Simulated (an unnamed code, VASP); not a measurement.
# PtS2 in two plane-wave programs, part 2 of 2

Aim: how closely do two programs agree when they are given the same cell, functional and k mesh? The cell is taken from a series of runs on this material, whose earlier steps may have relaxed, scaled, displaced or heated it; both programs get it as it stands.

VASP 6.6.1 and the unnamed code.

So far: Set-up; the unnamed code: zone-centre phonons, PBE.

## 3. VASP: zone-centre phonons, PBE

Level of this step: PBE; plane waves and PAW (Pt, S) (VASP).

The same cell, functional, mesh and smearing now go to VASP, with its own data sets.

Lines of VASP's logs that name or quote its potential files are left out.

Contents of INCAR:

```
SYSTEM = PtS2
PREC = Accurate
ENCUT = 500
EDIFF = 1E-08
NELM = 120
ISMEAR = 1
SIGMA = 0.2
LREAL = .FALSE.
ALGO = Normal
GGA = PE
NBANDS = 17
LASPH = .TRUE.
LORBIT = 11
LWAVE = .FALSE.
LCHARG = .FALSE.
ISIF = 2
LDIPOL = .TRUE.
IDIPOL = 3
DIPOL = 0.5 0.5 0.333
LVHAR = .TRUE.
IBRION = 8
GGA_COMPAT = .FALSE.
NELMDL = -8
KPAR = 2
```

Contents of POSCAR:

```
PtS2
1.0
    3.4867210453      0.0000000000      0.0000000000
   -1.7433605227      3.0195890011      0.0000000000
    0.0000000000      0.0000000000     30.0000000000
Pt S
1 2
Direct
    0.3333333333      0.6666666667      0.3333333333
    0.6666666666      0.3333333334      0.3795907371
    0.6666666666      0.3333333334      0.2870759295
```

Contents of KPOINTS:

```
Automatic mesh
0
Gamma
18 18 1
0 0 0
```

Potentials, in the order of the species: Pt and S (PBE family, release 64).

Launch:

```sh
> mpirun -np 2 vasp_std
```

Numbers of over 12 decimals in the logs are rounded to 6 here.

The program printed:

```text
[banner, memory and clock lines left out]
running    2 mpi-ranks, on    1 nodes
 distrk:  each k-point on    1 cores,    2 groups
 distr:  one band on    1 cores,    1 groups

 POSCAR found type information on POSCAR PtS
 POSCAR found :  2 types and       3 ions
 LDA part: xc-table for (Slater+PW92), standard interpolation
 POSCAR, INCAR and KPOINTS ok, starting setup
 FFT: planning ... GRIDC
 FFT: planning ... GRID_SOFT
 FFT: planning ... GRID
 WAVECAR not read
 entering main loop
       N       E                     dE             d eps       ncg     rms          rms(c)
DAV:   1     0.174289021416E+03    0.17429E+03   -0.68998E+03  1258   0.887E+02
DAV:   2     0.541771293992E+01   -0.16887E+03   -0.16024E+03  2076   0.164E+02
DAV:   3    -0.142949334331E+02   -0.19713E+02   -0.19458E+02  1584   0.704E+01
DAV:   4    -0.146953435950E+02   -0.40041E+00   -0.39738E+00  1794   0.119E+01
DAV:   5    -0.147032315842E+02   -0.78880E-02   -0.78856E-02  1692   0.166E+00
DAV:   6    -0.147035627634E+02   -0.33118E-03   -0.33116E-03  1904   0.323E-01
DAV:   7    -0.147035722087E+02   -0.94453E-05   -0.94455E-05  1726   0.444E-02
DAV:   8    -0.147035726792E+02   -0.47058E-06   -0.47045E-06  1968   0.848E-03    0.180E+01
DAV:   9    -0.140869199401E+02    0.61665E+00   -0.90126E+00  1718   0.231E+01    0.135E+01
DAV:  10    -0.138328866522E+02    0.25403E+00   -0.36224E+00  1565   0.185E+01    0.506E+00
DAV:  11    -0.136628368063E+02    0.17005E+00   -0.50963E-01  1510   0.588E+00    0.666E-01
DAV:  12    -0.136587902392E+02    0.40466E-02   -0.44552E-02  1608   0.154E+00    0.237E-01
DAV:  13    -0.136589817014E+02   -0.19146E-03   -0.22503E-03  1622   0.342E-01    0.162E-01
DAV:  14    -0.136590425470E+02   -0.60846E-04   -0.33607E-04  1534   0.167E-01    0.103E-01
[...]
DAV:  23    -0.136590231811E+02   -0.22750E-06   -0.50572E-08  1353   0.103E-03    0.204E-04
DAV:  24    -0.136590232955E+02   -0.11438E-06   -0.19780E-09  1419   0.223E-04    0.167E-04
DAV:  25    -0.136590235134E+02   -0.21795E-06   -0.71706E-09  1115   0.217E-04    0.152E-04
DAV:  26    -0.136590235704E+02   -0.56959E-07   -0.46864E-10  1369   0.858E-05    0.644E-05
DAV:  27    -0.136590236185E+02   -0.48076E-07   -0.63362E-10  1308   0.101E-04    0.705E-05
DAV:  28    -0.136590236330E+02   -0.14500E-07    0.71664E-11  1357   0.397E-05    0.263E-05
DAV:  29    -0.136590236489E+02   -0.15977E-07    0.18169E-10  1319   0.268E-05    0.593E-06
DAV:  30    -0.136590236566E+02   -0.76177E-08    0.22168E-10  1312   0.192E-05
   1 F= -.13659024E+02 E0= -.13658327E+02  d E =-.209099E-02
 Linear response reoptimize wavefunctions to high precision
DAV:   1    -0.136590236606E+02   -0.39856E-08    0.24113E-10  1319   0.155E-05
DAV:   2    -0.136590236606E+02   -0.15461E-10    0.25948E-10  1114   0.289E-06
 Linear response DOF=           4
 Linear response progress:
  Degree of freedom:   1/  4
       N       E                     dE             d eps       ncg     rms          rms(c)
RMM:   1    -0.256044525341E+00   -0.25604E+00   -0.28474E-01  9934   0.329E+00
RMM:   2    -0.249851912776E+00    0.61926E-02   -0.83226E-03  8707   0.528E-01    0.218E-01
RMM:   3    -0.249856762110E+00   -0.48493E-05   -0.46053E-04  8751   0.127E-01    0.134E-01
RMM:   4    -0.250590978651E+00   -0.73422E-03   -0.66028E-04  9157   0.141E-01    0.276E-02
RMM:   5    -0.250561420803E+00    0.29558E-04   -0.33687E-05  9146   0.382E-02    0.963E-03
RMM:   6    -0.250562577470E+00   -0.11567E-05   -0.51110E-06  9577   0.120E-02    0.192E-03
RMM:   7    -0.250551655058E+00    0.10922E-04   -0.35354E-06  9759   0.551E-03    0.961E-04
RMM:   8    -0.250544648719E+00    0.70063E-05   -0.48637E-06  9941   0.137E-03    0.318E-04
RMM:   9    -0.250542963493E+00    0.16852E-05   -0.13218E-06 10086   0.458E-04    0.126E-04
RMM:  10    -0.250541861844E+00    0.11016E-05   -0.26741E-07  9867   0.279E-04    0.294E-05
RMM:  11    -0.250542018409E+00   -0.15657E-06   -0.32827E-07 10655   0.125E-04    0.193E-05
RMM:  12    -0.250542222715E+00   -0.20431E-06   -0.51866E-08 10132   0.890E-05    0.383E-06
RMM:  13    -0.250542261215E+00   -0.38500E-07   -0.39043E-08 10787   0.683E-05    0.251E-06
RMM:  14    -0.250542279543E+00   -0.18328E-07   -0.15720E-08 10276   0.654E-05    0.899E-07
RMM:  15    -0.250542284214E+00   -0.46714E-08   -0.25377E-08 10024   0.634E-05    0.452E-07
 first order change of Fermi-energy   0.82115E-03
 force on displaced ion       1 direction 1 :   0.905  -0.011   0.000
 Linear response progress:
  Degree of freedom:   2/  4
       N       E                     dE             d eps       ncg     rms          rms(c)
RMM:   1    -0.320283174066E+00   -0.32028E+00   -0.36772E-01  3122   0.355E+00
RMM:   2    -0.312854330435E+00    0.74288E-02   -0.16649E-02  2172   0.795E-01    0.900E-01
RMM:   3    -0.375673838062E+00   -0.62820E-01   -0.19637E-01  2536   0.153E+00    0.159E+00
RMM:   4    -0.278755692162E+00    0.96918E-01   -0.62745E-02  2280   0.940E-01    0.149E-01
RMM:   5    -0.278389592765E+00    0.36610E-03   -0.25364E-03  2215   0.235E-01    0.631E-02
RMM:   6    -0.278634846894E+00   -0.24525E-03   -0.83358E-05  2221   0.488E-02    0.462E-02
RMM:   7    -0.278897304133E+00   -0.26246E-03   -0.49287E-05  2249   0.324E-02    0.979E-03
RMM:   8    -0.278874495830E+00    0.22808E-04   -0.18062E-06  2268   0.700E-03    0.545E-03
RMM:   9    -0.278911805924E+00   -0.37310E-04   -0.53365E-06  2199   0.891E-03    0.315E-03
RMM:  10    -0.278938058050E+00   -0.26252E-04    0.12872E-08  2277   0.490E-03    0.173E-03
RMM:  11    -0.278956341119E+00   -0.18283E-04    0.27838E-06  2263   0.280E-03    0.814E-04
RMM:  12    -0.278976723980E+00   -0.20383E-04   -0.14996E-06  2302   0.277E-03    0.569E-04
RMM:  13    -0.278984011324E+00   -0.72873E-05   -0.12748E-06  2390   0.139E-03    0.516E-04
RMM:  14    -0.278987667405E+00   -0.36561E-05    0.16762E-06  2411   0.144E-03    0.163E-04
[...]
RMM:  20    -0.278978526273E+00    0.17659E-06    0.39253E-08  2351   0.928E-05    0.378E-06
RMM:  21    -0.278978441885E+00    0.84389E-07   -0.65972E-08  2290   0.860E-05    0.407E-06
RMM:  22    -0.278978470651E+00   -0.28766E-07   -0.48112E-08  2270   0.688E-05    0.176E-06
RMM:  23    -0.278978516368E+00   -0.45717E-07   -0.25356E-08  2145   0.671E-05    0.878E-07
RMM:  24    -0.278978544230E+00   -0.27862E-07   -0.25405E-08  2126   0.657E-05    0.780E-07
RMM:  25    -0.278978600717E+00   -0.56487E-07   -0.17735E-08  2163   0.659E-05    0.666E-07
RMM:  26    -0.278978614313E+00   -0.13596E-07   -0.28999E-08  2003   0.650E-05    0.249E-07
RMM:  27    -0.278978613555E+00    0.75798E-09   -0.14314E-08  1940   0.649E-05    0.853E-08
 first order change of Fermi-energy   0.10318E+00
 force on displaced ion       1 direction 3 :  -0.000   0.000   0.896
 Linear response progress:
  Degree of freedom:   3/  4
       N       E                     dE             d eps       ncg     rms          rms(c)
RMM:   1    -0.976480328950E-01   -0.97648E-01    0.87390E-03 13548   0.202E+00
RMM:   2    -0.960101626878E-01    0.16379E-02   -0.27616E-03  9164   0.320E-01    0.132E-01
RMM:   3    -0.960962567000E-01   -0.86094E-04   -0.12029E-04  9060   0.706E-02    0.718E-02
[... 6 lines left out ...]
RMM:  10    -0.963289348848E-01    0.49444E-07    0.20023E-08 10150   0.166E-04    0.386E-05
RMM:  11    -0.963288865685E-01    0.48316E-07   -0.46508E-08 10431   0.120E-04    0.754E-06
RMM:  12    -0.963289251681E-01   -0.38600E-07   -0.11996E-07 10791   0.864E-05    0.461E-06
RMM:  13    -0.963289547562E-01   -0.29588E-07   -0.10746E-07 10317   0.837E-05    0.148E-06
RMM:  14    -0.963289528934E-01    0.18627E-08   -0.12771E-07 10433   0.788E-05    0.924E-07
RMM:  15    -0.963289519467E-01    0.94673E-09   -0.14090E-07  9130   0.781E-05    0.163E-07
RMM:  16    -0.963289521767E-01   -0.23000E-09   -0.14639E-07  8739   0.780E-05    0.107E-07
RMM:  17    -0.963289530511E-01   -0.87436E-09   -0.14543E-07  8553   0.779E-05    0.715E-08
 first order change of Fermi-energy  -0.38229E-03
 force on displaced ion       2 direction 1 :  -0.734  -0.004   0.000
 Linear response progress:
  Degree of freedom:   4/  4
       N       E                     dE             d eps       ncg     rms          rms(c)
RMM:   1    -0.146424280134E+00   -0.14642E+00    0.53390E-02  3339   0.209E+00
RMM:   2    -0.139910642825E+00    0.65136E-02   -0.57782E-03  2184   0.524E-01    0.438E-01
RMM:   3    -0.149903484664E+00   -0.99928E-02   -0.32163E-02  2404   0.629E-01    0.675E-01
RMM:   4    -0.134192872053E+00    0.15711E-01   -0.91026E-03  2273   0.387E-01    0.152E-01
RMM:   5    -0.134198541392E+00   -0.56693E-05   -0.38491E-04  2219   0.100E-01    0.508E-02
RMM:   6    -0.134366578825E+00   -0.16804E-03   -0.15634E-05  2225   0.220E-02    0.179E-02
RMM:   7    -0.134450647777E+00   -0.84069E-04   -0.52114E-06  2232   0.117E-02    0.749E-03
RMM:   8    -0.134479492200E+00   -0.28844E-04   -0.14479E-06  2255   0.595E-03    0.276E-03
RMM:   9    -0.134522557318E+00   -0.43065E-04   -0.12268E-06  2236   0.371E-03    0.145E-03
RMM:  10    -0.134557809732E+00   -0.35252E-04   -0.84295E-07  2261   0.281E-03    0.840E-04
RMM:  11    -0.134595585664E+00   -0.37776E-04   -0.89367E-07  2231   0.251E-03    0.461E-04
RMM:  12    -0.134601220752E+00   -0.56351E-05    0.81810E-07  2355   0.717E-04    0.220E-04
RMM:  13    -0.134607166835E+00   -0.59461E-05   -0.54556E-07  2365   0.118E-03    0.139E-04
RMM:  14    -0.134607114429E+00    0.52406E-07   -0.51247E-07  2400   0.469E-04    0.879E-05
[...]
RMM:  19    -0.134603626094E+00    0.33391E-06    0.17293E-07  2397   0.135E-04    0.385E-06
RMM:  20    -0.134603487431E+00    0.13866E-06    0.25469E-07  2359   0.125E-04    0.168E-06
RMM:  21    -0.134603492064E+00   -0.46329E-08    0.21637E-07  2238   0.995E-05    0.120E-06
RMM:  22    -0.134603532647E+00   -0.40583E-07    0.22622E-07  2194   0.980E-05    0.723E-07
RMM:  23    -0.134603572579E+00   -0.39932E-07    0.21821E-07  2204   0.967E-05    0.878E-07
RMM:  24    -0.134603618053E+00   -0.45474E-07    0.22406E-07  2139   0.962E-05    0.471E-07
RMM:  25    -0.134603661264E+00   -0.43211E-07    0.22849E-07  2232   0.963E-05    0.296E-07
RMM:  26    -0.134603663612E+00   -0.23486E-08    0.22278E-07  1996   0.959E-05    0.733E-08
 first order change of Fermi-energy  -0.89443E+00
 force on displaced ion       2 direction 3 :   0.000  -0.000  -6.463
 Linear response finished
```

Parts of OUTCAR (step 3):

```text
ion  position               nearest neighbor table
   1  0.333  0.667  0.333-   3 2.45   2 2.45   3 2.45   2 2.45   3 2.45   2 2.45
   2  0.667  0.333  0.380-   1 2.45   1 2.45   1 2.45   3 2.78
   3  0.667  0.333  0.287-   1 2.45   1 2.45   1 2.45   2 2.78

  LATTYP: Found a hexagonal cell.
 ALAT       =     3.4867210453
 C/A-ratio  =     8.6040723104

 Subroutine GETGRP returns: Found 12 space group operations
 (whereof  6 operations were pure point group operations)

The static configuration has the point symmetry C_3v.
 The point group associated with its full space group is D_3h.

 Found     37 irreducible k-points:

   k-points           NKPTS =     37   k-points in BZ     NKDIM =     37   number of bands    NBANDS=     17

   dimension x,y,z NGX =    28 NGY =   28 NGZ =  224
   dimension x,y,z NGXF=    56 NGYF=   56 NGZF=  448

   ENCUT  =  500.0 eV  36.75 Ry    6.06 a.u.   6.36  6.36 54.70*2*pi/ulx,y,z

   NELECT =      22.0000    total number of electrons

 k-points in reciprocal lattice and weights: Automatic mesh
   0.00000000  0.00000000  0.00000000       0.003
   0.05555556 -0.00000000  0.00000000       0.019
   0.11111111 -0.00000000  0.00000000       0.019
   0.16666667 -0.00000000  0.00000000       0.019
   0.22222222  0.00000000  0.00000000       0.019
   0.27777778 -0.00000000  0.00000000       0.019
   0.33333333 -0.00000000  0.00000000       0.019
   0.38888889  0.00000000  0.00000000       0.019
   0.44444444  0.00000000  0.00000000       0.019
[...]
0.33333333  0.27777778  0.00000000       0.037
   0.33333333  0.33333333  0.00000000       0.006

 dipolmoment           0.000000      0.000000      0.000000 electrons x Angstroem

 average (electrostatic) potential at core
       1 -77.8713       2 -95.6856       3 -95.6856

  Total       -0.1291657     -0.1291657     -0.1433954      0.0000000      0.0000000      0.0000000
  in kB       -0.6551962     -0.6551962     -0.7273771      0.0000000      0.0000000      0.0000000
  external PRESSURE =      -0.6792565 kB  Pullay stress =       0.0000000 kB

  energy-cutoff  :      500.00
  volume of cell :      315.85
      direct lattice vectors                 reciprocal lattice vectors
     3.486721045  0.000000000  0.000000000     0.286802410  0.165585449  0.000000000
    -1.743360523  3.019589001  0.000000000     0.000000000  0.331170898  0.000000000
     0.000000000  0.000000000 30.000000000     0.000000000  0.000000000  0.033333333

 POSITION                                       TOTAL-FORCE (eV/Angst)
 -----------------------------------------------------------------------------------
     -0.00000      2.01306     10.00000         0.000000     -0.000000      0.000000
      1.74336      1.00653     11.38772        -0.000000      0.000000     -0.041649
      1.74336      1.00653      8.61228        -0.000000      0.000000      0.041649
 -----------------------------------------------------------------------------------
    total drift:                                0.000000     -0.000000      0.000025

 Eigenvectors and eigenvalues of the dynamical matrix
 ----------------------------------------------------

   1 f  =    9.159987 THz    57.553896 2PiTHz  305.544279 cm-1    37.882645 meV
             X         Y         Z           dx          dy          dz
     -0.000000  2.013059 10.000000     0.000000   -0.000000   -0.000000
      1.743361  1.006530 11.387722     0.000000    0.000000   -0.707107
      1.743361  1.006530  8.612278    -0.000000   -0.000000    0.707107

   2 f  =    3.905092 THz    24.536417 2PiTHz  130.259852 cm-1    16.150156 meV
             X         Y         Z           dx          dy          dz
     -0.000000  2.013059 10.000000     0.000000    0.000000   -0.192537
      1.743361  1.006530 11.387722    -0.000000   -0.000000    0.693877
      1.743361  1.006530  8.612278     0.000000    0.000000    0.693877

   3 f  =    3.822308 THz    24.016269 2PiTHz  127.498470 cm-1    15.807788 meV
             X         Y         Z           dx          dy          dz
     -0.000000  2.013059 10.000000    -0.000000   -0.000000    0.000000
      1.743361  1.006530 11.387722     0.636627   -0.307744   -0.000000
      1.743361  1.006530  8.612278    -0.636627    0.307744   -0.000000

   4 f  =    3.822308 THz    24.016269 2PiTHz  127.498470 cm-1    15.807788 meV
             X         Y         Z           dx          dy          dz
     -0.000000  2.013059 10.000000    -0.000000   -0.000000   -0.000000
      1.743361  1.006530 11.387722     0.307744    0.636627    0.000000
      1.743361  1.006530  8.612278    -0.307744   -0.636627    0.000000

   5 f  =    0.003877 THz     0.024358 2PiTHz    0.129314 cm-1     0.016033 meV
             X         Y         Z           dx          dy          dz
     -0.000000  2.013059 10.000000    -0.141629    0.854962    0.000000
      1.743361  1.006530 11.387722    -0.057663    0.348089    0.000000
      1.743361  1.006530  8.612278    -0.057663    0.348089   -0.000000

   6 f  =    0.003877 THz     0.024358 2PiTHz    0.129314 cm-1     0.016033 meV
             X         Y         Z           dx          dy          dz
     -0.000000  2.013059 10.000000    -0.854962   -0.141629   -0.000000
      1.743361  1.006530 11.387722    -0.348089   -0.057663    0.000000
      1.743361  1.006530  8.612278    -0.348089   -0.057663    0.000000

   7 f/i=    1.323897 THz     8.318290 2PiTHz   44.160452 cm-1     5.475196 meV
             X         Y         Z           dx          dy          dz
     -0.000000  2.013059 10.000000     0.000000   -0.000000    0.981290
      1.743361  1.006530 11.387722    -0.000000    0.000000    0.136144
      1.743361  1.006530  8.612278    -0.000000    0.000000    0.136144

   8 f/i=    2.133545 THz    13.405460 2PiTHz   71.167407 cm-1     8.823630 meV
             X         Y         Z           dx          dy          dz
     -0.000000  2.013059 10.000000    -0.217167   -0.449243   -0.000000
      1.743361  1.006530 11.387722     0.266699    0.551708   -0.000000
      1.743361  1.006530  8.612278     0.266699    0.551708   -0.000000

   9 f/i=    2.133545 THz    13.405460 2PiTHz   71.167407 cm-1     8.823630 meV
             X         Y         Z           dx          dy          dz
     -0.000000  2.013059 10.000000    -0.449243    0.217167    0.000000
      1.743361  1.006530 11.387722     0.551708   -0.266699    0.000000
      1.743361  1.006530  8.612278     0.551708   -0.266699    0.000000

 ELASTIC MODULI CONTR FROM IONIC RELAXATION (kBar)
 Direction    XX          YY          ZZ          XY          YZ          ZX
 --------------------------------------------------------------------------------
 XX        -135.5704   -135.5704   -173.4172      0.0000      0.0000      0.0000
 YY        -135.5704   -135.5704   -173.4172      0.0000      0.0000     -0.0000
 ZZ        -173.4172   -173.4172   -221.8295      0.0000      0.0000      0.0000
 XY           0.0000      0.0000      0.0000     -0.0000      0.0000     -0.0000
 YZ           0.0000      0.0000      0.0000      0.0000    -36.2287      0.0000
 ZX           0.0000     -0.0000      0.0000     -0.0000      0.0000    -32.3626
 --------------------------------------------------------------------------------

 vacuum level on the upper side and lower side of the slab         2.116         2.116
```

Energies printed during the response cycles are not total energies of the cell.

## 4. Comparison

Known differences besides the potentials themselves: the unnamed code cuts the interaction across the vacuum, VASP repeats the sheet with a dipole correction (LDIPOL); the data sets hold 30 valence electrons in the unnamed code (on its PAW soft_1 files) and 22 in VASP; the cutoff is 420 eV in the unnamed code and 500 eV in VASP. Total energies have different zeros and are not compared.

Compared:

```csv
quantity,unnamed code,VASP,difference
frequency 6 of the sorted lists (cm⁻¹),82.4,127.5,-45.1
```

That frequency is where the two lists differ most. Here are all the zone-centre modes by rising frequency (cm⁻¹; imaginary ones negative). Three are rigid translations and should lie at zero:

```csv
program,modes
unnamed code,"-65.0, -65.0, 0.0, 0.0, 0.0, 82.4, 127.1, 127.1, 306.7"
VASP,"-71.2, -71.2, -44.2, 0.1, 0.1, 127.5, 127.5, 130.3, 305.5"
```

Not compared: the zone-centre modes one by one (VASP has an acoustic mode far from zero). Where the cell holds vacuum, a pressure given here is an average over it and none of the material.

## 5. Outcome

```json
{
 "difference in frequency 6 of the sorted lists (zone-centre phonons, PBE)": "-45 cm⁻¹"
}
```

The difference in frequency 6 of the sorted lists is -45 cm⁻¹ (zone-centre phonons, PBE). The data sets hold unlike numbers of valence electrons (30 in the unnamed code and 22 in VASP), so part of the differences may come from the potentials. What causes the difference of the zone-centre phonons, PBE pair stays open here. Such differences can come from data sets, numerical settings and the points named under the comparisons, not from the functional's error against experiment.

## Going back: the dipole correction in a response run

The input of VASP's phonon run in step 3 combines linear response (IBRION = 8) with the dipole correction (LDIPOL). VASP doesn't warn of that, but in this version the combination can spoil the modes that move atoms along the normal. The modes show it: a free slab can be moved in any direction at no cost, so three of them must be zero, yet only two lie within 10 cm⁻¹ of zero.

The rerun leaves the dipole correction out. Changes to INCAR:

```diff
-LDIPOL = .TRUE.
-IDIPOL = 3
-DIPOL = 0.5 0.5 0.333
-LVHAR = .TRUE.
-KPAR = 2
+KPAR = 16
```

KPAR shares the k points among the ranks. The runs of the test:

| run | LDIPOL |
| --- | --- |
| first run | on |
| rerun | off |
| finite displacements | on |

The modes in cm⁻¹, with imaginary ones negative and each column sorted, so that a row need not be the same vibration throughout:

| no. | first run | rerun | finite displacements | unnamed code, unchanged |
| --- | --- | --- | --- | --- |
| 1 | -71.2 | -71.2 | -71.0 | -65.0 |
| 2 | -71.2 | -71.2 | -71.0 | -65.0 |
| 3 | -44.2 | 0.0 | -0.6 | 0.0 |
| 4 | 0.1 | 0.1 | 0.0 | 0.0 |
| 5 | 0.1 | 0.1 | 0.0 | 0.0 |
| 6 | 127.5 | 82.5 | 82.1 | 82.4 |
| 7 | 127.5 | 127.5 | 126.9 | 127.1 |
| 8 | 130.3 | 127.5 | 126.9 | 127.1 |
| 9 | 305.5 | 305.3 | 305.2 | 306.7 |

Finite displacements (IBRION = 6) are an independent check, and do work with the dipole correction. Row by row, the rerun and that check differ by at most 0.6 cm⁻¹. The first run was on 2 MPI ranks of Intel Xeon Platinum 8259CL at 2.50GHz (Skylake/Cascade Lake), shared host. The new runs used another build of VASP 6.6.1, on 16 MPI ranks of AMD EPYC (Zen 4) in a virtual machine, shared host.

Row by row, the first run and the rerun differ most at no. 3 (-44.2 against 0.0 cm⁻¹) and no. 6 (127.5 against 82.5 cm⁻¹). Row by row, the rerun and the unnamed code differ most at no. 1 (-71.2 against -65.0 cm⁻¹) and no. 2 (-71.2 against -65.0 cm⁻¹). The new values replace the first ones. The other numbers above are still those of the first settings.

[Lines on the potential files, build, host, timing and source positions are cut from VASP's logs without a mark.]

[Logs are printed without paths, hosts, clocks, repeated set-up lines and the standing remarks that a program may print on its own settings, such as how far it seeks lower states.]

[Hosts, paths, dates, database ids (printed as entryN), source tags and the programs' standing remarks are cut or masked in the printed files.]

[VASP runs that did not converge can be left out without a line of their own.]
